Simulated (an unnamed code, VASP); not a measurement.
# PtSeS: VASP beside the unnamed code

One calculation is typed for both programs; each brings its own data sets. How far apart do they land? The cell is taken from a series of runs on this material, whose earlier steps may have relaxed, scaled, displaced or heated it; both programs get it as it stands.

Main program and level: unnamed code; plane waves, with VASP 6.6.1 beside it; PBEsol.

## 1. Set-up

The cell holds 3 atoms: 1 Pt, 1 S and 1 Se. Cell: a = 3.652 Å, b = 3.652 Å, c = 30.000 Å, α = 90.0°, β = 90.0°, γ = 120.0°. Vacuum lies along c.

## 2. The unnamed code: zone-centre phonons, PBEsol, pair 1

The unnamed code runs on its PAW soft_1 files.

Second derivatives magnify differences that forces hide, and they need a tight electronic threshold.

File input.yaml:

```yaml
crystal:
  lattice:
    - [3.6521414774, 0.0, 0.0]
    - [-1.8260707387, 3.1628472976, 0.0]
    - [0.0, 0.0, 30.0]
  atoms:
    - { symbol: Pt, position: [0.0, 0.0, 0.3336558829] }
    - { symbol: S, position: [0.3333333333, 0.6666666667, 0.3727594979] }
    - { symbol: Se, position: [0.6666666667, 0.3333333333, 0.2902512859] }
  periodic: [true, true, false]
kpoints:
  mp_grid: { grid: [9, 9, 1] }
hamiltonian:
  xc: pbesol
  pseudopotentials: { kind: paw, paw: { folder: soft_1 }, xc_functional: pbe }
scf:
  occupations: { method: fixed }
output:
  eigenvalues: true
phonons:
  method: dfpt
```

On the command line:

```
> dft run input.yaml --threads 4 --pin off --max-ram 16384MiB --backend cpu --events-out ev --progress --plain --runs-dir out
```

Numbers of over 12 decimals in the logs are rounded to 6 here.

Output:

```text
Engine: dft, aarch64-unknown-linux-gnu
Pseudopotentials: kind: paw
Pseudopotential: Pt, paw, valence charge 18, recommended cutoff 420 eV (normal), soft_1/Pt.paw
Pseudopotential: S, paw, valence charge 6, recommended cutoff 420 eV (normal), soft_1/S.paw
Pseudopotential: Se, paw, valence charge 16, recommended cutoff 420 eV (normal), soft_1/Se.paw
Functional definition: PBEsol
  exchange = pbesol_x
  correlation = pbesol_c
Crystal: 3 atoms, lattice volume = 346.535 Å³
Basis set: ecut = 420 eV, 6665 PW (Γ), exchange–correlation on 50×50×432 points (8 copies of the dense FFT grid, shifted against one another)
Bands: 24, of which v1, the nominal top of the filled ones, is band 20 counted from 1 (19 counted from 0)
Symmetry: 6 space group operations
k-points: 25 of 81 (irreducible under 2 space group operations, time reversal used)
Non-local potential: Pt, projectors of the file, l = 0: 3, l = 1: 2, l = 2: 2, l = 3: 1
Non-local potential: S, projectors of the file, l = 0: 2, l = 1: 2, l = 2: 1
Non-local potential: Se, projectors of the file, l = 0: 2, l = 1: 2, l = 2: 3, l = 3: 1
PAW form: soft (Blöchl's): semilocal exchange-correlation on the pseudo side does not see the compensation charge
PAW frozen core: Pt, regenerated for the run's functional, and the local potential with it (the file was generated under x = pbe(κ = 0.804, μ = 0.219515), c = pbe(β = 0.066725))
PAW frozen core: S, regenerated for the run's functional, and the local potential with it (the file was generated under x = pbe(κ = 0.804, μ = 0.219515), c = pbe(β = 0.066725))
PAW frozen core: Se, regenerated for the run's functional, and the local potential with it (the file was generated under x = pbe(κ = 0.804, μ = 0.219515), c = pbe(β = 0.066725))
PAW one-centre angular grid: Pt, 590 points (default); XC on 64 Gauss nodes
PAW one-centre angular grid: S, 110 points (default); XC on 64 Gauss nodes
PAW one-centre angular grid: Se, 590 points (default); XC on 64 Gauss nodes
Initial density: superposition of atomic densities (neutral atoms: chi_scale 0, normalization atom)
Initial wavefunctions: pseudopotential atomic-orbital guess
Functional: x = pbesol(κ = 0.804, μ = 0.123457), c = pbesol(β = 0.046)
SCF iter   1: F=—  HF=-18696.722734 eV  |F-HF|=—  |Δ(HF+E_count)|=         —  Δρ=3.74e-2  dr2=5.71e0  ethr=3.10e-3  ⟨swp⟩=7.1  Hψ=3115  notcnv=0  defer=49
preconditioner: auto → Resta (q_TF=auto, 1.904 Å⁻¹)  ε∞=2.1  [insulator: Δε(μ)=1.682 eV  Ē_g=9.070 eV  n_scr=18 (ndim 8)  ℏωp=9.4 eV  f_vac=0.790  ε∞_Penn≈2.1  vacuum switching on, ρ_ref=6.0e-3 e/Å³]
SCF iter   2: F=—  HF=-18696.336149 eV  |F-HF|=—  |Δ(HF+E_count)|=   3.87e-1  Δρ=2.37e-2  dr2=4.12e0  ethr=3.10e-3  ⟨swp⟩=4.7  Hψ=1867  notcnv=0  defer=50
SCF iter   3: F=—  HF=-18695.629564 eV  |F-HF|=—  |Δ(HF+E_count)|=   7.07e-1  Δρ=8.86e-3  dr2=3.16e-1  ethr=3.10e-3  ⟨swp⟩=4.2  Hψ=1497  notcnv=0  defer=50
SCF iter   4: F=—  HF=-18695.645954 eV  |F-HF|=—  |Δ(HF+E_count)|=   1.64e-2  Δρ=6.47e-3  dr2=5.53e-1  ethr=7.91e-4  ⟨swp⟩=4.1  Hψ=1397  notcnv=0  defer=50
SCF iter   5: F=—  HF=-18695.593604 eV  |F-HF|=—  |Δ(HF+E_count)|=   5.24e-2  Δρ=1.01e-3  dr2=1.50e-2  ethr=7.91e-4  ⟨swp⟩=3.4  Hψ=862  notcnv=0  defer=50
SCF iter   6: F=—  HF=-18695.593446 eV  |F-HF|=—  |Δ(HF+E_count)|=   1.58e-4  Δρ=4.78e-4  dr2=3.35e-3  ethr=3.74e-5  ⟨swp⟩=3.8  Hψ=1253  notcnv=0  defer=50
SCF iter   7: F=—  HF=-18695.593243 eV  |F-HF|=—  |Δ(HF+E_count)|=   2.03e-4  Δρ=1.37e-4  dr2=9.37e-5  ethr=8.38e-6  ⟨swp⟩=3.4  Hψ=1208  notcnv=0  defer=50
SCF iter   8: F=—  HF=-18695.593230 eV  |F-HF|=—  |Δ(HF+E_count)|=   1.28e-5  Δρ=5.03e-5  dr2=1.21e-5  ethr=2.34e-7  ⟨swp⟩=3.6  Hψ=1333  notcnv=0  defer=50
SCF iter   9: F=—  HF=-18695.593231 eV  |F-HF|=—  |Δ(HF+E_count)|=   8.46e-7  Δρ=1.52e-5  dr2=1.26e-6  ethr=3.02e-8  ⟨swp⟩=2.9  Hψ=1238  notcnv=0  defer=50
SCF iter  10: F=—  HF=-18695.593333 eV  |F-HF|=—  |Δ(HF+E_count)|=   1.02e-4  Δρ=7.63e-6  dr2=7.04e-7  ethr=3.16e-9  ⟨swp⟩=3.2  Hψ=1271  notcnv=0  defer=50
SCF iter  11: F=—  HF=-18695.593333 eV  |F-HF|=—  |Δ(HF+E_count)|=   8.31e-8  Δρ=1.28e-6  dr2=1.18e-8  ethr=1.76e-9  ⟨swp⟩=3.0  Hψ=1084  notcnv=0  defer=49
SCF iter  12: F=—  HF=-18695.593333 eV  |F-HF|=—  |Δ(HF+E_count)|=   3.19e-9  Δρ=7.25e-7  dr2=5.79e-9  ethr=2.96e-11  ⟨swp⟩=3.2  Hψ=1335  notcnv=0  defer=49
SCF iter  13: F=—  HF=-18695.593333 eV  |F-HF|=—  |Δ(HF+E_count)|=  3.89e-10  Δρ=1.44e-7  dr2=1.04e-10  ethr=1.00e-12  ⟨swp⟩=24.3  Hψ=7372  notcnv=0
SCF iter  14: F=-18695.593333 eV  HF=-18695.593333 eV  |F-HF|=2.36e-10  |Δ(HF+E_count)|=  3.17e-10  Δρ=5.61e-8  dr2=3.31e-11  ethr=1.00e-12  ⟨swp⟩=9.3  Hψ=3704  notcnv=0
SCF 1 converged in 14 iterations: F = -18695.593333 eV  dr2 = 3.31e-11
  greatest PAW one-centre occupation: 1.000 electrons in one spin orbital (limit 2), on the Pt atom at site 0 (counted from 0), in its partial waves of l = 0
DFPT response loops at Γ: preconditioner auto → none (the input reference at scf.mixing.eps_inf says where Resta's filter doesn't serve); β = 0.50; Broyden in place of MSR1
SCF converged after 14 iterations
Free energy (F): -18695.593333 eV
Harris-Foulkes:  -18695.593333 eV  (|F-HF|=2.36e-10)
Internal energy: -18695.593333 eV  (E = F + TS)
E sigma→0 (E₀):  -18695.593333 eV
Fermi energy:    -5.979412 eV
--- Per-component energies (eV) ---
  E_band       = -1334.449268
  E_kinetic    = 810.871676
  E_local      = -84369.325278  (includes V_loc(G=0)·N_el)
  E_nonlocal   = -111.268439
  E_hartree    = 41648.656308
  E_xc         = -402.711426
  E_vxc        = -442.624348  (∫ρ·V_xc dr)
  E_paw        = -12024.446171  (= ΣΔE_a)
  E_vpaw       = -519.416275  (= ΣTr[D̂ρ^β])
  E_aug_tail   = 0.000767  (compensation charges beyond the density's cutoff)
  E_ewald      = 35751.271797
  E_core_change = 1.357432  (= ΣΔE_core)
  E_smearing   = -0.000000  (= −TS)
  E_closure    = -0.000000  (closes the sum)
  Σ components = -18695.593333   (vs F -18695.593333, Δ=0.00e0)
--- Band table (eV; the first three rows and the last of 25) ---
  k-point 0: bands = [... 16 lower, -7.1288, -6.5650, -6.2203, -6.2203, -2.8827, -2.8827, -1.1816, -0.4655]
  k-point 1: bands = [... 16 lower, -7.5704, -6.5036, -6.1992, -6.0444, -3.6556, -3.0845, -0.8269, -0.0502]
  k-point 2: bands = [... 16 lower, -8.1345, -6.4680, -6.3842, -6.0544, -4.5042, -3.3190, -0.1910, 0.0690]
  k-point 24: bands = [... 16 lower, -8.2835, -7.6451, -7.3070, -6.1967, -4.3141, -3.7080, 0.3648, 0.9951]
--- Phonons (Γ-DFPT): 6 representative perturbations + reference, on 25 of 81 k-points (Σ response iterations 33) ---
  k mesh reduced under 2 symmetry operations, with k and −k counted as one. Each operation leaves every solved perturbation unchanged. A smaller set is not used because it would not reduce the number of displacements times k-points to solve
  ASR residual: 1.028e-4 → 0.000e0 eV/Å²; symmetrization residual: 1.985e-5 eV/Å²
  ASR residual per site (eV/Å²): 1.03e-4 4.13e-5 7.58e-5
  Γ frequencies (cm⁻¹): 0.00 0.00 0.00 207.37 207.37 223.09 288.61 288.61 316.15
  non-analytic LO–TO correction: not included (Born effective charges unavailable; polar crystals: no LO–TO splitting at Γ)
```

Wall time 51 s (4 threads of Arm Neoverse V2, shared host); peak memory 1.2 GiB.

The column dr2 measures how far the density is from self-consistency, as an energy; F and HF (Harris–Foulkes) agree once it is small.

(Part 1 of 3 ends here.)

[Lines on the potential files, build, host, timing and source positions are cut from VASP's logs without a mark.]

[Logs are printed without paths, hosts, clocks, repeated set-up lines and the standing remarks that a program may print on its own settings, such as how far it seeks lower states.]

[Hosts, paths, dates, database ids (printed as entryN), source tags and the programs' standing remarks are cut or masked in the printed files.]

[VASP runs that did not converge can be left out without a line of their own.]
